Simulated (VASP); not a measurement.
# What goes wrong when the gap of NiO is computed with a bad input, part 2 of 2

Aim: see how common mistakes in a band-structure run show up, on NiO. The starting structure is a measured crystal structure from the Crystallography Open Database. Cell and atoms stay as given unless a step says otherwise.

VASP 6.6.1.

Results so far: reference 0.375 eV.

**5. Bands with a wide metal-type smearing**

Level of this step: LDA, spin-polarised from an antiferromagnetic start; plane waves and PAW (Ni, O) (VASP).

A slip made on purpose: a wide metal-type smearing. Against step 2 the input has ISMEAR = 1 and SIGMA = 1 (also changed: NELM).

The input, INCAR:

```
SYSTEM = NiO
PREC = Accurate
ENCUT = 460
EDIFF = 1E-06
NELM = 60
ISMEAR = 1
SIGMA = 1
LREAL = .FALSE.
ALGO = Normal
GGA = CA
NBANDS = 32
ISPIN = 2
MAGMOM = 1 -1 0 0
LMAXMIX = 4
LORBIT = 11
LWAVE = .FALSE.
LCHARG = .FALSE.
KPAR = 4
LASPH = .TRUE.
```

The input, POSCAR:

```
NiO
1.0
    0.0000000000      2.0885500000      2.0885500000
    2.0885500000      0.0000000000      2.0885500000
    4.1771000000      4.1771000000      0.0000000000
Ni O
2 2
Direct
    0.0000000000      0.0000000000      0.0000000000
    0.0000000000      0.0000000000      0.5000000000
    0.5000000000      0.5000000000      0.2500000000
    0.5000000000      0.5000000000      0.7500000000
```

The input, KPOINTS:

```
Automatic mesh
0
Gamma
8 8 8
0 0 0
```

The input, KPOINTS_OPT:

```
Line mode
10
Line-mode
Reciprocal
  0.00000000   0.00000000   0.00000000 GAMMA
  0.00000000   0.50000000   0.50000000 L

  0.00000000   0.50000000   0.50000000 L
 -0.37500000   0.31250000   0.12500000 B1

 -0.31250000   0.31250000   0.50000000 B
  0.00000000   0.00000000   0.50000000 Z

  0.00000000   0.00000000   0.50000000 Z
  0.00000000   0.00000000   0.00000000 GAMMA

  0.00000000   0.00000000   0.00000000 GAMMA
 -0.34375000   0.34375000   0.00000000 X

 -0.34375000   0.31250000   0.31250000 Q
 -0.50000000   0.00000000   0.00000000 F

 -0.50000000   0.00000000   0.00000000 F
 -0.46875000   0.00000000   0.18750000 P1

 -0.46875000   0.00000000   0.18750000 P1
  0.00000000   0.00000000   0.50000000 Z

  0.00000000   0.50000000   0.50000000 L
  0.00000000   0.46875000   0.81250000 P
```

Potentials, in the order of the species: Ni and O (LDA family, release 64).

Started as:

```console
$ mpirun -np 4 vasp_std
```

Log:

```text
[... set-up lines as in an earlier step ...]
 entering main loop
       N       E                     dE             d eps       ncg     rms          rms(c)
DAV:   1     0.228725504461E+03    0.22873E+03   -0.12830E+04  8976   0.121E+03
DAV:   2    -0.970045691634E+01   -0.23843E+03   -0.21245E+03  8656   0.294E+02
DAV:   3    -0.307196482261E+02   -0.21019E+02   -0.19452E+02  9600   0.912E+01
DAV:   4    -0.310946532068E+02   -0.37500E+00   -0.37386E+00  9760   0.127E+01
[...]
DAV:  13    -0.265753617959E+02   -0.79542E-06   -0.99485E-05 10008   0.736E-02    0.611E-02
DAV:  14    -0.265753501173E+02    0.11679E-04   -0.69723E-06 12272   0.629E-02    0.884E-03
DAV:  15    -0.265753501794E+02   -0.62091E-07   -0.44288E-06  9640   0.164E-02
   1 F= -.26575350E+02 E0= -.26667580E+02  d E =0.276690E+00  mag=    -0.0000
 Start KPOINTS_OPT (optional k-point list driver)
k-point batch [1-65\90]
       N       E                     dE             ncg
DAV:   1     0.214924306978E+05   -0.35739E+05     8832
DAV:   2     0.652313562045E+04   -0.14969E+05     8736
DAV:   3     0.514858077531E+04   -0.13746E+04     9616
DAV:   4     0.512389058079E+04   -0.24690E+02     9752
DAV:   5     0.512324634511E+04   -0.64424E+00    10600
DAV:   6     0.512321532714E+04   -0.31018E-01    11592
DAV:   7     0.512321478369E+04   -0.54344E-03    10568
DAV:   8     0.512321476703E+04   -0.16657E-04     6832
DAV:   9     0.512321476616E+04   -0.87371E-06     6592
k-point batch [66-90\90]
       N       E                     dE             ncg
DAV:   1     0.396459310066E+05   -0.19184E+05     3472
DAV:   2     0.339947930428E+05   -0.56511E+04     3320
DAV:   3     0.334884609722E+05   -0.50633E+03     3656
DAV:   4     0.334796399535E+05   -0.88210E+01     3792
DAV:   5     0.334794069483E+05   -0.23301E+00     4000
DAV:   6     0.334793953643E+05   -0.11584E-01     4608
DAV:   7     0.334793952372E+05   -0.12718E-03     3984
DAV:   8     0.334793952349E+05   -0.22806E-05     2664
DAV:   9     0.334793952347E+05   -0.12939E-06     2464
```

Wall time 33 s (4 MPI ranks of Intel Xeon 6975P-C (Granite Rapids), shared host); peak memory 1.1 GiB; 2.1 min of CPU time.

OUTCAR, selected parts (step 5):

```text
  Total       -4.0789490     -4.0789490     -4.0789490      0.0786643     -0.0786643     -0.0786643
  in kB     -179.3346596   -179.3346596   -179.3346596      3.4585465     -3.4585465     -3.4585465
  external PRESSURE =    -179.3346596 kB  Pullay stress =       0.0000000 kB

 POSITION                                       TOTAL-FORCE (eV/Angst)
 -----------------------------------------------------------------------------------
      0.00000      0.00000      0.00000        -0.000000     -0.000000      0.000000
      2.08855      2.08855      0.00000        -0.000000      0.000000      0.000000
      2.08855      2.08855      2.08855         0.000000      0.000000     -0.000000
      4.17710      4.17710      2.08855        -0.000000     -0.000000      0.000000
 -----------------------------------------------------------------------------------
    total drift:                                0.000000     -0.000000     -0.000000

  FREE ENERGIE OF THE ION-ELECTRON SYSTEM (eV)
  ---------------------------------------------------
  free  energy   TOTEN  =       -26.5753501794 eV

  energy  without entropy=      -26.8520404112  energy(sigma->0) =      -26.66758026

 magnetization (x)
# of ion       s       p       d       tot
------------------------------------------
    1       -0.007  -0.010   1.262   1.245
    2        0.007   0.010  -1.262  -1.245
    3        0.000   0.000   0.000   0.000
    4        0.000   0.000   0.000   0.000
--------------------------------------------------
tot          0.000   0.000   0.000   0.000

[... 2 parts as in an earlier step ...]

[... 1 further part left out ...]
[key lines of the parts left out:]
E-fermi :   7.5492
```

With a wide metal-type smearing the gap is 0.354 eV, -0.021 eV from the reference.

**6. Bands with one electron missing**

A slip made on purpose: one electron missing. Against step 2 the input has NELECT = 31 (also changed: NELM).

Edit INCAR of step 5 so:

```diff
@@ -5,4 +5,4 @@
 NELM = 60
-ISMEAR = 1
-SIGMA = 1
+ISMEAR = 0
+SIGMA = 0.03
 LREAL = .FALSE.
@@ -19 +19,2 @@
 LASPH = .TRUE.
+NELECT = 31
```

POSCAR is that of step 5.

KPOINTS is that of step 5.

KPOINTS_OPT is that of step 5.

Started as:

```console
$ mpirun -np 4 vasp_std
```

Log:

```text
[... set-up lines as in an earlier step ...]
 entering main loop
       N       E                     dE             d eps       ncg     rms          rms(c)
DAV:   1     0.208051013678E+03    0.20805E+03   -0.12196E+04  8976   0.114E+03
DAV:   2    -0.200644801904E+02   -0.22812E+03   -0.20253E+03  8656   0.282E+02
DAV:   3    -0.399185005088E+02   -0.19854E+02   -0.18325E+02  9600   0.875E+01
DAV:   4    -0.402755449823E+02   -0.35704E+00   -0.35565E+00  9760   0.122E+01
DAV:   5    -0.402841751681E+02   -0.86302E-02   -0.86288E-02 10296   0.182E+00BRMIX: very serious problems
 the old and the new charge density differ
 old charge density:    32.00000 new   31.00000
BRMIX: very serious problems
 the old and the new charge density differ
 old charge density:    32.00000 new   31.00000
BRMIX: very serious problems
 the old and the new charge density differ
 old charge density:    32.00000 new   31.00000
BRMIX: very serious problems
 the old and the new charge density differ
 old charge density:    32.00000 new   31.00000
    0.243E+01
[...]
1 F= -.33558623E+02 E0= -.33556648E+02  d E =-.395063E-02  mag=    -0.0000
 Start KPOINTS_OPT (optional k-point list driver)
k-point batch [1-65\90]
       N       E                     dE             ncg
DAV:   1     0.187427716144E+05   -0.35748E+05     8800
DAV:   2     0.477468589604E+04   -0.13968E+05     8696
DAV:   3     0.351348426168E+04   -0.12612E+04     9560
DAV:   4     0.348963435077E+04   -0.23850E+02     9768
DAV:   5     0.348901827817E+04   -0.61607E+00    10656
DAV:   6     0.348898992365E+04   -0.28355E-01    11696
DAV:   7     0.348898956381E+04   -0.35983E-03    10488
DAV:   8     0.348898954938E+04   -0.14429E-04     6864
DAV:   9     0.348898954860E+04   -0.78419E-06     6480
k-point batch [66-90\90]
       N       E                     dE             ncg
DAV:   1     0.371449091626E+05   -0.18997E+05     3472
DAV:   2     0.318871650625E+05   -0.52577E+04     3320
DAV:   3     0.314232801513E+05   -0.46388E+03     3656
DAV:   4     0.314149068012E+05   -0.83734E+01     3808
DAV:   5     0.314146823305E+05   -0.22447E+00     4048
DAV:   6     0.314146714432E+05   -0.10887E-01     4656
DAV:   7     0.314146713915E+05   -0.51646E-04     4000
DAV:   8     0.314146713902E+05   -0.13141E-05     2576
DAV:   9     0.314146713901E+05   -0.10410E-06     2496
```

It took 38 s on 4 MPI ranks; peak memory 1.1 GiB; 2.5 min of CPU time.

OUTCAR, selected parts (step 6):

```text
  Total      -19.1106580    -19.1106580    -19.1106580      0.1456167     -0.1456167     -0.1456167
  in kB     -840.2172669   -840.2172669   -840.2172669      6.4021688     -6.4021688     -6.4021688
  external PRESSURE =    -840.2172669 kB  Pullay stress =       0.0000000 kB

 POSITION                                       TOTAL-FORCE (eV/Angst)
 -----------------------------------------------------------------------------------
      0.00000      0.00000      0.00000         0.000000      0.000000      0.000000
      2.08855      2.08855      0.00000         0.000000      0.000000      0.000000
      2.08855      2.08855      2.08855        -0.000000     -0.000000     -0.000000
      4.17710      4.17710      2.08855        -0.000000     -0.000000     -0.000000
 -----------------------------------------------------------------------------------
    total drift:                                0.000000     -0.000000     -0.000000

  FREE ENERGIE OF THE ION-ELECTRON SYSTEM (eV)
  ---------------------------------------------------
  free  energy   TOTEN  =       -33.5586233395 eV

  energy  without entropy=      -33.5546727107  energy(sigma->0) =      -33.55664803

 magnetization (x)
# of ion       s       p       d       tot
------------------------------------------
    1       -0.008  -0.006   1.079   1.066
    2        0.008   0.006  -1.079  -1.066
    3        0.000   0.000   0.000   0.000
    4        0.000   0.000   0.000   0.000
--------------------------------------------------
tot          0.000   0.000   0.000   0.000

[... 2 parts as in an earlier step ...]

[... 1 further part left out ...]
[key lines of the parts left out:]
E-fermi :   6.2703
```

With one electron missing there is no gap to read, since by its occupations the run counts as a metal (its levels may still leave one).

**7. Bands with spin polarisation switched off**

A slip made on purpose: spin polarisation switched off. Against step 2 the input has no ISPIN and no MAGMOM (also changed: NBANDS and LMAXMIX).

The input, INCAR:

```
SYSTEM = NiO
PREC = Accurate
ENCUT = 460
EDIFF = 1E-06
NELM = 100
ISMEAR = 0
SIGMA = 0.03
LREAL = .FALSE.
ALGO = Normal
GGA = CA
NBANDS = 30
LORBIT = 11
LWAVE = .FALSE.
LCHARG = .FALSE.
KPAR = 4
LASPH = .TRUE.
```

POSCAR is that of step 6.

KPOINTS is that of step 6.

KPOINTS_OPT is that of step 6.

Started as:

```console
$ mpirun -np 4 vasp_std
```

Log:

```text
[... set-up lines as in an earlier step ...]
 entering main loop
       N       E                     dE             d eps       ncg     rms          rms(c)
DAV:   1     0.227667133227E+03    0.22767E+03   -0.13068E+04  4180   0.129E+03
DAV:   2    -0.984891993584E+01   -0.23752E+03   -0.21251E+03  4044   0.304E+02
DAV:   3    -0.304940757716E+02   -0.20645E+02   -0.19253E+02  4406   0.961E+01
DAV:   4    -0.308688018733E+02   -0.37473E+00   -0.37307E+00  4368   0.133E+01
[...]
DAV:  12    -0.265340863460E+02    0.46612E-04   -0.40460E-05  4872   0.161E-01    0.167E-02
DAV:  13    -0.265340865825E+02   -0.23646E-06   -0.16330E-05  4438   0.278E-02    0.318E-03
DAV:  14    -0.265340865818E+02    0.68167E-09   -0.31835E-07  2442   0.506E-03
   1 F= -.26534087E+02 E0= -.26532235E+02  d E =-.370293E-02
 Start KPOINTS_OPT (optional k-point list driver)
k-point batch [1-65\90]
       N       E                     dE             ncg
DAV:   1     0.218987124217E+05   -0.34512E+05     4058
DAV:   2     0.665772107665E+04   -0.15241E+05     4020
DAV:   3     0.527225658522E+04   -0.13855E+04     4360
DAV:   4     0.524616177532E+04   -0.26095E+02     4408
DAV:   5     0.524551696847E+04   -0.64481E+00     4934
DAV:   6     0.524548866436E+04   -0.28304E-01     5262
DAV:   7     0.524548841969E+04   -0.24466E-03     4930
DAV:   8     0.524548840959E+04   -0.10102E-04     3014
DAV:   9     0.524548840935E+04   -0.24400E-06     2682
k-point batch [66-90\90]
       N       E                     dE             ncg
DAV:   1     0.397912438395E+05   -0.18403E+05     1596
DAV:   2     0.339926500644E+05   -0.57986E+04     1542
DAV:   3     0.334795215482E+05   -0.51313E+03     1710
DAV:   4     0.334701229393E+05   -0.93986E+01     1674
DAV:   5     0.334698795313E+05   -0.24341E+00     1818
DAV:   6     0.334698676686E+05   -0.11863E-01     2048
DAV:   7     0.334698674568E+05   -0.21186E-03     1944
DAV:   8     0.334698674561E+05   -0.69679E-06     1102
```

It took 18 s on 4 MPI ranks; peak memory 0.79 GiB.

From OUTCAR (step 7):

```text
  Total       -4.7875771     -4.7875771     -4.7875771     -0.0071958      0.0071958      0.0071958
  in kB     -210.4901342   -210.4901342   -210.4901342     -0.3163695      0.3163695      0.3163695
  external PRESSURE =    -210.4901342 kB  Pullay stress =       0.0000000 kB

 POSITION                                       TOTAL-FORCE (eV/Angst)
 -----------------------------------------------------------------------------------
      0.00000      0.00000      0.00000         0.000000      0.000000     -0.000000
      2.08855      2.08855      0.00000         0.000000      0.000000     -0.000000
      2.08855      2.08855      2.08855         0.000000      0.000000     -0.000000
      4.17710      4.17710      2.08855        -0.000000     -0.000000      0.000000
 -----------------------------------------------------------------------------------
    total drift:                                0.000000      0.000000     -0.000000

  FREE ENERGIE OF THE ION-ELECTRON SYSTEM (eV)
  ---------------------------------------------------
  free  energy   TOTEN  =       -26.5340865818 eV

  energy  without entropy=      -26.5303836479  energy(sigma->0) =      -26.53223511

[... 1 part as in an earlier step ...]

[... 2 further parts left out ...]
[key lines of the parts left out:]
E-fermi :   7.5066
```

With spin polarisation switched off there is no gap to read, since by its occupations the run counts as a metal (its levels may still leave one).

**8. Comparison**

| run | ended | gap (eV) | change (eV) | core minutes |
| --- | --- | --- | --- | --- |
| reference | converged | 0.375 | - | 2.2 |
| no empty bands | converged | - | - | 0.773 |
| a fixed density without a density file | stopped by VASP | - | - | 0.32 |
| a wide metal-type smearing | converged | 0.354 | -0.021 | 2.2 |
| one electron missing | converged | none | - | 2.53 |
| spin polarisation switched off | converged | none | - | 1.17 |

Core minutes are wall time times ranks of the run shown, on a shared host.

**9. Outcome**

| Quantity | Value |
| --- | --- |
| reference gap | 0.375 eV |
| gap with a wide metal-type smearing | 0.354 eV |
| gap with one electron missing | none to read from the occupations |
| gap with spin polarisation switched off | none to read from the occupations |
| run with no empty bands | converged |
| run with a fixed density without a density file | stopped by VASP |

What this shows: VASP stopped by itself in the run with a fixed density without a density file. The run without empty bands converged, and still can't show a gap. Finished, but with signs in the output that stand out against the reference: a wide metal-type smearing, with the gap changed by -0.02 eV (signs: a large entropy term in the energy); one electron missing, with no gap to read, since by its occupations the run counts as a metal (its levels may still leave one) (signs: a warning on the charge density and a stress of up to 84.0 GPa); spin polarisation switched off, with no gap to read, since by its occupations the run counts as a metal (its levels may still leave one) (signs: no moments, where the reference has up to 1.15 μB and a stress that differs by up to 2.4 GPa). Further runs on this material are not shown.

[Lines on the potential files, build, host, timing and source positions are cut from VASP's logs without a mark.]

[Logs are printed without paths, hosts, clocks, repeated set-up lines and the standing remarks that a program may print on its own settings, such as how far it seeks lower states.]

[Hosts, paths, dates, database ids (printed as entryN), source tags and the programs' standing remarks are cut or masked in the printed files.]
